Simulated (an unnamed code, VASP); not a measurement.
# PtSe2: VASP beside the unnamed code

Aim: how closely do two programs agree when they are given the same cell, functional and k mesh? The cell is taken from a series of runs on this material, whose earlier steps may have relaxed, scaled, displaced or heated it; both programs get it as it stands.

Calculated with the unnamed code; plane waves, with VASP 6.6.1 beside it; PBE.

**1. The starting structure**

The cell holds 3 atoms: 1 Pt and 2 Se. Cell: a = 3.786 Å, b = 3.758 Å, c = 29.927 Å, α = 90.0°, β = 90.0°, γ = 120.2°. Vacuum lies along c.

As a file:

```xyz
3
Lattice="3.7856 0.0000 0.0000 -1.8928 3.2460 0.0000 0.0000 0.0000 29.9272" Properties=species:S:1:pos:R:3
Pt    0.0000    0.0000   10.0000
Se    0.0000    2.1705   11.2977
Se    1.8928    1.0755    8.7023
```

**2. VASP: zone-centre phonons, PBE, pair 1**

Second derivatives magnify differences that forces hide, and they need a tight electronic threshold.

Lines of VASP's logs that name or quote its potential files are left out.

Contents of INCAR:

```
SYSTEM = PtSe2
PREC = Accurate
ENCUT = 500
EDIFF = 1E-08
NELM = 120
ISMEAR = 0
SIGMA = 0.01
LREAL = .FALSE.
ALGO = Normal
GGA = PE
NBANDS = 17
LASPH = .TRUE.
LORBIT = 11
LWAVE = .FALSE.
LCHARG = .FALSE.
ISIF = 2
LDIPOL = .TRUE.
IDIPOL = 3
DIPOL = 0.5 0.5 0.334
LVHAR = .TRUE.
IBRION = 8
GGA_COMPAT = .FALSE.
EFERMI = MIDGAP
NELMDL = -8
KPAR = 2
```

Contents of POSCAR:

```
PtSe2
1.0
    3.7856370320      0.0000000000      0.0000000000
   -1.8928185160      3.2459978606      0.0000000000
    0.0000000000      0.0000000000     29.9272000000
Pt Se
1 2
Direct
    0.0000000000      0.0000000000      0.3341441899
    0.3343382757      0.6686765513      0.3775074526
    0.6656617243      0.3313234487      0.2907809272
```

Contents of KPOINTS:

```
Automatic mesh
0
Gamma
9 9 1
0 0 0
```

PAW data sets: Pt and Se (PBE family, release 64).

The run is started by

```console
> mpirun -np 2 vasp_std
```

Numbers of over 12 decimals in the logs are rounded to 6 here.

Log:

```text
[banner, memory and clock lines left out]
running    2 mpi-ranks, on    1 nodes
 distrk:  each k-point on    1 cores,    2 groups
 distr:  one band on    1 cores,    1 groups

 POSCAR found type information on POSCAR PtSe
 POSCAR found :  2 types and       3 ions
 LDA part: xc-table for (Slater+PW92), standard interpolation
 POSCAR, INCAR and KPOINTS ok, starting setup
 FFT: planning ... GRIDC
 FFT: planning ... GRID_SOFT
 FFT: planning ... GRID
 WAVECAR not read
 entering main loop
       N       E                     dE             d eps       ncg     rms          rms(c)
DAV:   1     0.174412410601E+03    0.17441E+03   -0.65769E+03   850   0.871E+02
DAV:   2     0.520770238809E+01   -0.16920E+03   -0.16111E+03  1451   0.155E+02
DAV:   3    -0.148347767855E+02   -0.20042E+02   -0.19941E+02  1093   0.689E+01
DAV:   4    -0.151415011409E+02   -0.30672E+00   -0.30609E+00  1117   0.103E+01
DAV:   5    -0.151474929722E+02   -0.59918E-02   -0.59900E-02  1230   0.131E+00
DAV:   6    -0.151476546011E+02   -0.16163E-03   -0.16163E-03  1161   0.184E-01
DAV:   7    -0.151476599742E+02   -0.53732E-05   -0.53732E-05  1319   0.286E-02
DAV:   8    -0.151476600604E+02   -0.86148E-07   -0.86077E-07  1169   0.293E-03    0.118E+01
DAV:   9    -0.145188632425E+02    0.62880E+00   -0.49919E+00   995   0.203E+01    0.670E+00
DAV:  10    -0.143451214801E+02    0.17374E+00   -0.14482E+00   937   0.116E+01    0.308E+00
DAV:  11    -0.142969878993E+02    0.48134E-01   -0.10999E-01  1082   0.317E+00    0.709E-01
DAV:  12    -0.142929966824E+02    0.39912E-02   -0.26644E-02  1190   0.136E+00    0.208E-01
DAV:  13    -0.142931398205E+02   -0.14314E-03   -0.14557E-03  1124   0.260E-01    0.181E-01
DAV:  14    -0.142933973093E+02   -0.25749E-03   -0.31077E-04  1108   0.159E-01    0.137E-01
[...]
DAV:  25    -0.142933881552E+02   -0.16806E-05   -0.59160E-08   974   0.913E-04    0.895E-04
DAV:  26    -0.142933885284E+02   -0.37324E-06   -0.72114E-09   939   0.366E-04    0.870E-04
DAV:  27    -0.142933888418E+02   -0.31343E-06   -0.17490E-08   905   0.607E-04    0.192E-04
DAV:  28    -0.142933889957E+02   -0.15384E-06   -0.10463E-09   899   0.231E-04    0.216E-04
DAV:  29    -0.142933890736E+02   -0.77971E-07    0.43799E-10   871   0.803E-05    0.219E-04
DAV:  30    -0.142933891504E+02   -0.76723E-07   -0.20172E-09   797   0.223E-04    0.127E-04
DAV:  31    -0.142933891713E+02   -0.20971E-07    0.57435E-10   876   0.812E-05    0.445E-05
DAV:  32    -0.142933891791E+02   -0.77662E-08    0.75715E-10   848   0.413E-05
   1 F= -.14293389E+02 E0= -.14293389E+02  d E =0.000000E+00
 Linear response reoptimize wavefunctions to high precision
DAV:   1    -0.142933891821E+02   -0.29549E-08    0.82846E-10   774   0.138E-05
DAV:   2    -0.142933891821E+02   -0.52751E-10    0.83408E-10   895   0.467E-06
 Linear response DOF=           6
 Linear response progress:
  Degree of freedom:   1/  6
       N       E                     dE             d eps       ncg     rms          rms(c)
RMM:   1    -0.253668127307E+00   -0.25367E+00   -0.25395E-01  1548   0.331E+00
RMM:   2    -0.246853725593E+00    0.68144E-02   -0.76317E-03  1309   0.519E-01    0.210E-01
RMM:   3    -0.246696485822E+00    0.15724E-03   -0.46496E-04  1280   0.129E-01    0.127E-01
RMM:   4    -0.247264695231E+00   -0.56821E-03   -0.75198E-04  1333   0.152E-01    0.229E-02
RMM:   5    -0.247239375772E+00    0.25319E-04   -0.45675E-05  1342   0.417E-02    0.993E-03
RMM:   6    -0.247245800805E+00   -0.64250E-05   -0.90779E-06  1401   0.166E-02    0.185E-03
RMM:   7    -0.247232415738E+00    0.13385E-04   -0.14114E-06  1451   0.661E-03    0.121E-03
RMM:   8    -0.247223648076E+00    0.87677E-05   -0.16547E-07  1410   0.218E-03    0.191E-04
RMM:   9    -0.247221475174E+00    0.21729E-05   -0.57160E-09  1519   0.704E-04    0.207E-04
RMM:  10    -0.247222234482E+00   -0.75931E-06    0.10273E-08  1486   0.472E-04    0.342E-05
RMM:  11    -0.247222563936E+00   -0.32945E-06    0.33103E-08  1530   0.999E-05    0.141E-05
RMM:  12    -0.247222708678E+00   -0.14474E-06   -0.23085E-08  1507   0.330E-05    0.182E-06
[...]
first order change of Fermi-energy   0.10682E-02
 force on displaced ion       1 direction 1 : -14.234   0.000   0.000
 Linear response progress:
  Degree of freedom:   2/  6
       N       E                     dE             d eps       ncg     rms          rms(c)
RMM:   1    -0.253254997943E+00   -0.25325E+00   -0.25090E-01  1575   0.332E+00
RMM:   2    -0.246785136530E+00    0.64699E-02   -0.75259E-03  1312   0.518E-01    0.210E-01
RMM:   3    -0.246631266929E+00    0.15387E-03   -0.47212E-04  1286   0.130E-01    0.127E-01
RMM:   4    -0.247211066768E+00   -0.57980E-03   -0.76533E-04  1353   0.153E-01    0.232E-02
RMM:   5    -0.247185156905E+00    0.25910E-04   -0.46864E-05  1420   0.421E-02    0.104E-02
RMM:   6    -0.247189933325E+00   -0.47764E-05   -0.10878E-05  1502   0.175E-02    0.353E-03
RMM:   7    -0.247186235626E+00    0.36977E-05   -0.12120E-06  1508   0.558E-03    0.106E-03
RMM:   8    -0.247175137788E+00    0.11098E-04   -0.14060E-07  1499   0.202E-03    0.698E-04
RMM:   9    -0.247167457373E+00    0.76804E-05   -0.51618E-08  1478   0.123E-03    0.103E-04
RMM:  10    -0.247167340768E+00    0.11661E-06    0.16261E-08  1523   0.283E-04    0.655E-05
[...]
RMM:  13    -0.274659983503E+00    0.35867E-06   -0.74647E-09  1614   0.791E-04    0.128E-04
RMM:  14    -0.274659302890E+00    0.68061E-06   -0.22333E-07  1614   0.402E-04    0.582E-05
[...]
RMM:  18    -0.274654556059E+00    0.50655E-06   -0.61380E-08  1590   0.534E-05    0.495E-06
RMM:  19    -0.274654544458E+00    0.11601E-07   -0.23457E-08  1550   0.220E-05    0.157E-06
RMM:  20    -0.274654569350E+00   -0.24892E-07   -0.17377E-08  1495   0.123E-05    0.113E-06
RMM:  21    -0.274654590152E+00   -0.20802E-07   -0.22940E-09  1431   0.928E-06    0.565E-07
RMM:  22    -0.274654612510E+00   -0.22358E-07    0.52069E-09  1335   0.733E-06    0.506E-07
RMM:  23    -0.274654664441E+00   -0.51931E-07   -0.35987E-09  1385   0.749E-06    0.475E-07
RMM:  24    -0.274654682763E+00   -0.18322E-07   -0.69938E-10  1282   0.693E-06    0.173E-07
RMM:  25    -0.274654689594E+00   -0.68311E-08    0.57350E-10  1267   0.683E-06    0.709E-08
 first order change of Fermi-energy   0.19221E+00
 force on displaced ion       1 direction 3 :  -0.000  -0.081 -15.305
 Linear response progress:
  Degree of freedom:   4/  6
       N       E                     dE             d eps       ncg     rms          rms(c)
RMM:   1    -0.762251309801E-01   -0.76225E-01    0.62137E-02  3333   0.150E+00
RMM:   2    -0.755383534280E-01    0.68678E-03   -0.22892E-03  2203   0.245E-01    0.105E-01
RMM:   3    -0.755320826615E-01    0.62708E-05   -0.10282E-04  2259   0.514E-02    0.606E-02
RMM:   4    -0.755770096814E-01   -0.44927E-04   -0.29146E-05  2395   0.364E-02    0.579E-03
RMM:   5    -0.755672030773E-01    0.98066E-05   -0.81872E-07  2476   0.593E-03    0.203E-03
RMM:   6    -0.755611451614E-01    0.60579E-05   -0.10279E-07  2496   0.227E-03    0.420E-04
RMM:   7    -0.755620392690E-01   -0.89411E-06    0.96524E-08  2521   0.672E-04    0.186E-04
RMM:   8    -0.755624157572E-01   -0.37649E-06    0.17389E-08  2527   0.311E-04    0.659E-05
RMM:   9    -0.755623420676E-01    0.73690E-07    0.43003E-08  2550   0.944E-05    0.355E-05
RMM:  10    -0.755622986172E-01    0.43450E-07   -0.47224E-08  2501   0.778E-05    0.938E-06
RMM:  11    -0.755623108236E-01   -0.12206E-07   -0.13039E-07  2617   0.226E-05    0.492E-06
RMM:  12    -0.755623264766E-01   -0.15653E-07   -0.97265E-08  2536   0.142E-05    0.247E-06
RMM:  13    -0.755623392289E-01   -0.12752E-07   -0.89616E-08  2466   0.136E-05    0.407E-07
RMM:  14    -0.755623395402E-01   -0.31135E-09   -0.84188E-08  2214   0.105E-05    0.213E-07
 first order change of Fermi-energy  -0.69934E-03
 force on displaced ion       2 direction 1 :  -7.701   0.001  -0.000
 Linear response progress:
  Degree of freedom:   5/  6
       N       E                     dE             d eps       ncg     rms          rms(c)
RMM:   1    -0.759738403713E-01   -0.75974E-01    0.61988E-02  2040   0.150E+00
RMM:   2    -0.753554411423E-01    0.61840E-03   -0.22598E-03  1338   0.240E-01    0.105E-01
RMM:   3    -0.753443114352E-01    0.11130E-04   -0.85690E-05  1389   0.506E-02    0.604E-02
RMM:   4    -0.753897935191E-01   -0.45482E-04   -0.34534E-05  1461   0.361E-02    0.588E-03
RMM:   5    -0.753816590430E-01    0.81345E-05   -0.21574E-06  1540   0.631E-03    0.283E-03
RMM:   6    -0.753764051320E-01    0.52539E-05   -0.44916E-08  1528   0.285E-03    0.100E-03
RMM:   7    -0.753744978038E-01    0.19073E-05   -0.27065E-09  1524   0.110E-03    0.304E-04
RMM:   8    -0.753753802554E-01   -0.88245E-06   -0.67629E-08  1541   0.553E-04    0.728E-05
RMM:   9    -0.753752944334E-01    0.85822E-07   -0.33980E-09  1564   0.127E-04    0.402E-05
RMM:  10    -0.753752281870E-01    0.66246E-07    0.17304E-09  1540   0.663E-05    0.189E-05
RMM:  11    -0.753752167026E-01    0.11484E-07    0.22858E-08  1547   0.457E-05    0.507E-06
RMM:  12    -0.753752329438E-01   -0.16241E-07   -0.14082E-08  1591   0.151E-05    0.287E-06
RMM:  13    -0.753752443435E-01   -0.11400E-07   -0.27906E-08  1506   0.140E-05    0.822E-07
RMM:  14    -0.753752457546E-01   -0.14111E-08   -0.81952E-09  1432   0.105E-05    0.600E-07
 first order change of Fermi-energy   0.67892E+00
 force on displaced ion       2 direction 2 :   0.000  -7.837  -0.039
 Linear response progress:
  Degree of freedom:   6/  6
       N       E                     dE             d eps       ncg     rms          rms(c)
RMM:   1    -0.119406369952E+00   -0.11941E+00    0.23473E-02  2274   0.154E+00
RMM:   2    -0.110015707500E+00    0.93907E-02   -0.44442E-03  1488   0.392E-01    0.237E-01
RMM:   3    -0.108213750747E+00    0.18020E-02   -0.13851E-02  1549   0.423E-01    0.219E-01
RMM:   4    -0.106052696235E+00    0.21611E-02   -0.16794E-03  1484   0.171E-01    0.829E-02
RMM:   5    -0.106020381268E+00    0.32315E-04   -0.34956E-04  1522   0.774E-02    0.165E-02
RMM:   6    -0.106160205248E+00   -0.13982E-03   -0.91063E-06  1528   0.158E-02    0.862E-03
RMM:   7    -0.106240052248E+00   -0.79847E-04   -0.31011E-06  1540   0.770E-03    0.369E-03
RMM:   8    -0.106286330888E+00   -0.46279E-04   -0.10744E-06  1504   0.422E-03    0.204E-03
RMM:   9    -0.106325135437E+00   -0.38805E-04   -0.10442E-06  1539   0.352E-03    0.102E-03
RMM:  10    -0.106373080787E+00   -0.47945E-04   -0.15396E-06  1523   0.336E-03    0.614E-04
RMM:  11    -0.106394361861E+00   -0.21281E-04   -0.10105E-06  1558   0.224E-03    0.283E-04
RMM:  12    -0.106396663448E+00   -0.23016E-05    0.10637E-07  1601   0.784E-04    0.158E-04
RMM:  13    -0.106398897971E+00   -0.22345E-05   -0.71698E-08  1601   0.825E-04    0.707E-05
RMM:  14    -0.106397752286E+00    0.11457E-05    0.29509E-07  1636   0.396E-04    0.454E-05
[...]
RMM:  18    -0.106394651329E+00    0.31969E-06   -0.26391E-08  1597   0.433E-05    0.305E-06
RMM:  19    -0.106394576494E+00    0.74835E-07   -0.22159E-08  1544   0.266E-05    0.148E-06
RMM:  20    -0.106394611675E+00   -0.35180E-07    0.83853E-09  1477   0.157E-05    0.119E-06
RMM:  21    -0.106394665785E+00   -0.54110E-07   -0.72605E-10  1457   0.150E-05    0.603E-07
RMM:  22    -0.106394723732E+00   -0.57947E-07   -0.36392E-09  1462   0.134E-05    0.520E-07
RMM:  23    -0.106394770443E+00   -0.46711E-07    0.41884E-09  1456   0.129E-05    0.215E-07
RMM:  24    -0.106394785068E+00   -0.14625E-07    0.21263E-09  1358   0.124E-05    0.117E-07
RMM:  25    -0.106394791493E+00   -0.64254E-08    0.12288E-09  1381   0.124E-05    0.746E-08
 first order change of Fermi-energy   0.30950E+00
 force on displaced ion       2 direction 3 :   0.000  -0.043  -9.698
 Linear response finished
```

Parts of OUTCAR (step 2):

```text
ion  position               nearest neighbor table
   1  0.000  0.000  0.334-   2 2.53   3 2.53   2 2.53   3 2.53   2 2.53   3 2.53
   2  0.334  0.669  0.378-   1 2.53   1 2.53   1 2.53
   3  0.666  0.331  0.291-   1 2.53   1 2.53   1 2.53

  LATTYP: Found a base centered orthorhombic cell.
 ALAT       =     3.7856370320
 B/A-ratio  =     1.7149017897
 C/A-ratio  =     7.9054594371

 Subroutine GETGRP returns: Found  4 space group operations
 (whereof  2 operations were pure point group operations)

The static configuration has the point symmetry C_1h.
 The point group associated with its full space group is C_2h.

 Found     25 irreducible k-points:

   k-points           NKPTS =     25   k-points in BZ     NKDIM =     25   number of bands    NBANDS=     17

   dimension x,y,z NGX =    28 NGY =   28 NGZ =  224
   dimension x,y,z NGXF=    56 NGYF=   56 NGZF=  448

   ENCUT  =  500.0 eV  36.75 Ry    6.06 a.u.   6.90  6.85 54.56*2*pi/ulx,y,z

   NELECT =      22.0000    total number of electrons

 k-points in reciprocal lattice and weights: Automatic mesh
   0.00000000  0.00000000  0.00000000       0.012
   0.11111111  0.00000000  0.00000000       0.049
   0.22222222 -0.00000000  0.00000000       0.049
   0.33333333  0.00000000  0.00000000       0.049
   0.44444444 -0.00000000  0.00000000       0.049
   0.00000000  0.11111111  0.00000000       0.025
   0.11111111  0.11111111  0.00000000       0.049
   0.22222222  0.11111111  0.00000000       0.049
   0.33333333  0.11111111  0.00000000       0.049
[...]
0.00000000  0.44444444  0.00000000       0.025
   0.11111111  0.44444444  0.00000000       0.025

 dipolmoment           0.000000      0.000000     -0.000000 electrons x Angstroem

 average (electrostatic) potential at core
       1 -77.9524       2 -61.9412       3 -61.9412

  Total       -0.5714164     -0.1678146     -0.0173428      0.0000000     -0.0004665      0.0000000
  in kB       -2.4894878     -0.7311171     -0.0755574      0.0000000     -0.0020323      0.0000000
  external PRESSURE =      -1.0987208 kB  Pullay stress =       0.0000000 kB

  energy-cutoff  :      500.00
  volume of cell :      367.75
      direct lattice vectors                 reciprocal lattice vectors
     3.785637032  0.000000000  0.000000000     0.264156334  0.154035838  0.000000000
    -1.892818516  3.245997861  0.000000000     0.000000000  0.308071676  0.000000000
     0.000000000  0.000000000 29.927200000     0.000000000  0.000000000  0.033414419

 POSITION                                       TOTAL-FORCE (eV/Angst)
 -----------------------------------------------------------------------------------
      0.00000      0.00000     10.00000         0.000000      0.000000     -0.000000
      0.00000      2.17052     11.29774        -0.000000     -0.000171     -0.001395
      1.89282      1.07548      8.70226         0.000000      0.000171      0.001395
 -----------------------------------------------------------------------------------
    total drift:                               -0.000000     -0.000000     -0.000034

 Eigenvectors and eigenvalues of the dynamical matrix
 ----------------------------------------------------

   1 f  =    6.686452 THz    42.012219 2PiTHz  223.036042 cm-1    27.652932 meV
             X         Y         Z           dx          dy          dz
      0.000000  0.000000 10.000000    -0.000000   -0.043169   -0.653771
      0.000000  2.170523 11.297741     0.000000    0.033990    0.533109
      1.892819  1.075475  8.702259     0.000000    0.033990    0.533109

   2 f  =    6.376276 THz    40.063321 2PiTHz  212.689659 cm-1    26.370145 meV
             X         Y         Z           dx          dy          dz
      0.000000  0.000000 10.000000    -0.000000   -0.667291    0.042574
      0.000000  2.170523 11.297741     0.000000    0.524666   -0.034364
      1.892819  1.075475  8.702259     0.000000    0.524666   -0.034364

   3 f  =    6.314659 THz    39.676170 2PiTHz  210.634335 cm-1    26.115317 meV
             X         Y         Z           dx          dy          dz
      0.000000  0.000000 10.000000     0.668735   -0.000000   -0.000000
      0.000000  2.170523 11.297741    -0.525735    0.000000   -0.000000
      1.892819  1.075475  8.702259    -0.525735    0.000000    0.000000

   4 f  =    5.876322 THz    36.922019 2PiTHz  196.012995 cm-1    24.302503 meV
             X         Y         Z           dx          dy          dz
      0.000000  0.000000 10.000000     0.000000    0.000000    0.000000
      0.000000  2.170523 11.297741    -0.000000    0.008277    0.707058
      1.892819  1.075475  8.702259     0.000000   -0.008277   -0.707058

   5 f  =    5.101362 THz    32.052804 2PiTHz  170.163129 cm-1    21.097530 meV
             X         Y         Z           dx          dy          dz
      0.000000  0.000000 10.000000     0.000000   -0.000000    0.000000
      0.000000  2.170523 11.297741    -0.000000    0.707058   -0.008277
      1.892819  1.075475  8.702259     0.000000   -0.707058    0.008277

   6 f  =    5.062560 THz    31.809000 2PiTHz  168.868813 cm-1    20.937055 meV
             X         Y         Z           dx          dy          dz
      0.000000  0.000000 10.000000     0.000000    0.000000    0.000000
      0.000000  2.170523 11.297741    -0.707107   -0.000000   -0.000000
      1.892819  1.075475  8.702259     0.707107    0.000000    0.000000

   7 f/i=    0.001013 THz     0.006366 2PiTHz    0.033797 cm-1     0.004190 meV
             X         Y         Z           dx          dy          dz
      0.000000  0.000000 10.000000     0.743501    0.000000   -0.000000
      0.000000  2.170523 11.297741     0.472867    0.000000   -0.000000
      1.892819  1.075475  8.702259     0.472867    0.000000   -0.000000

   8 f/i=    0.001436 THz     0.009025 2PiTHz    0.047913 cm-1     0.005940 meV
             X         Y         Z           dx          dy          dz
      0.000000  0.000000 10.000000    -0.000000    0.743542   -0.002018
      0.000000  2.170523 11.297741    -0.000000    0.472831   -0.001279
      1.892819  1.075475  8.702259    -0.000000    0.472831   -0.001279

   9 f/i=    0.122235 THz     0.768022 2PiTHz    4.077305 cm-1     0.505521 meV
             X         Y         Z           dx          dy          dz
      0.000000  0.000000 10.000000     0.000000   -0.002233   -0.755491
      0.000000  2.170523 11.297741     0.000000   -0.001110   -0.463263
      1.892819  1.075475  8.702259     0.000000   -0.001110   -0.463263

 ELASTIC MODULI CONTR FROM IONIC RELAXATION (kBar)
 Direction    XX          YY          ZZ          XY          YZ          ZX
 --------------------------------------------------------------------------------
 XX        -138.3781    -79.7229   -137.3934     -0.0000     60.1114      0.0000
 YY         -79.7229   -145.3769   -138.8791      0.0000    -65.6745     -0.0000
 ZZ        -137.3934   -138.8791   -172.2831      0.0000     -0.5560     -0.0000
 XY          -0.0000      0.0000      0.0000    -31.5752      0.0000     59.7142
 YZ          60.1114    -65.6745     -0.5560      0.0000   -127.2853     -0.0000
 ZX           0.0000     -0.0000     -0.0000     59.7142     -0.0000   -112.9300
 --------------------------------------------------------------------------------

 vacuum level on the upper side and lower side of the slab         1.838         1.838
```

The gap is read on the k-mesh alone, so it is an upper bound where the band edges lie off the mesh. Energies printed during the response cycles are not total energies of the cell.

**Rerun: the dipole correction in a response run**

The input of VASP's phonon run in step 2 combines linear response (IBRION = 8) with the dipole correction (LDIPOL). VASP doesn't warn of that, but in this version the combination can spoil the modes that move atoms along the normal.

The rerun leaves the dipole correction out. Changes to INCAR:

```diff
-LDIPOL = .TRUE.
-IDIPOL = 3
-DIPOL = 0.5 0.5 0.334
-LVHAR = .TRUE.
-KPAR = 2
+KPAR = 4
```

KPAR shares the k points among the ranks. The runs side by side:

| run | LDIPOL |
| --- | --- |
| first run | on |
| rerun | off |
| finite displacements | on |

The modes in cm⁻¹, with imaginary ones negative and each column sorted, so that a row need not be the same vibration throughout:

| no. | first run | rerun | finite displacements |
| --- | --- | --- | --- |
| 1 | -4.1 | 0.0 | 0.0 |
| 2 | 0.0 | 0.0 | 0.0 |
| 3 | 0.0 | 0.0 | 0.0 |
| 4 | 168.9 | 168.9 | 168.8 |
| 5 | 170.2 | 170.2 | 170.2 |
| 6 | 196.0 | 195.8 | 195.8 |
| 7 | 210.6 | 210.6 | 210.7 |
| 8 | 212.7 | 212.7 | 212.7 |
| 9 | 223.0 | 222.2 | 222.2 |

Finite displacements (IBRION = 6) are an independent check, and do work with the dipole correction. Row by row, the rerun and that check differ by at most 0.1 cm⁻¹. The first run was on 2 MPI ranks of Intel Xeon 6975P-C (Granite Rapids), shared host. The new runs used another build of VASP 6.6.1, on 4 MPI ranks of AMD EPYC (Zen 4) in a virtual machine, shared host.

Row by row, the first run and the rerun differ by at most 4.1 cm⁻¹. The other numbers above are still those of the first settings.

(Part 1 of 2 ends here.)

[Lines on the potential files, build, host, timing and source positions are cut from VASP's logs without a mark.]

[Logs are printed without paths, hosts, clocks, repeated set-up lines and the standing remarks that a program may print on its own settings, such as how far it seeks lower states.]

[Hosts, paths, dates, database ids (printed as entryN), source tags and the programs' standing remarks are cut or masked in the printed files.]

[VASP runs that did not converge can be left out without a line of their own.]
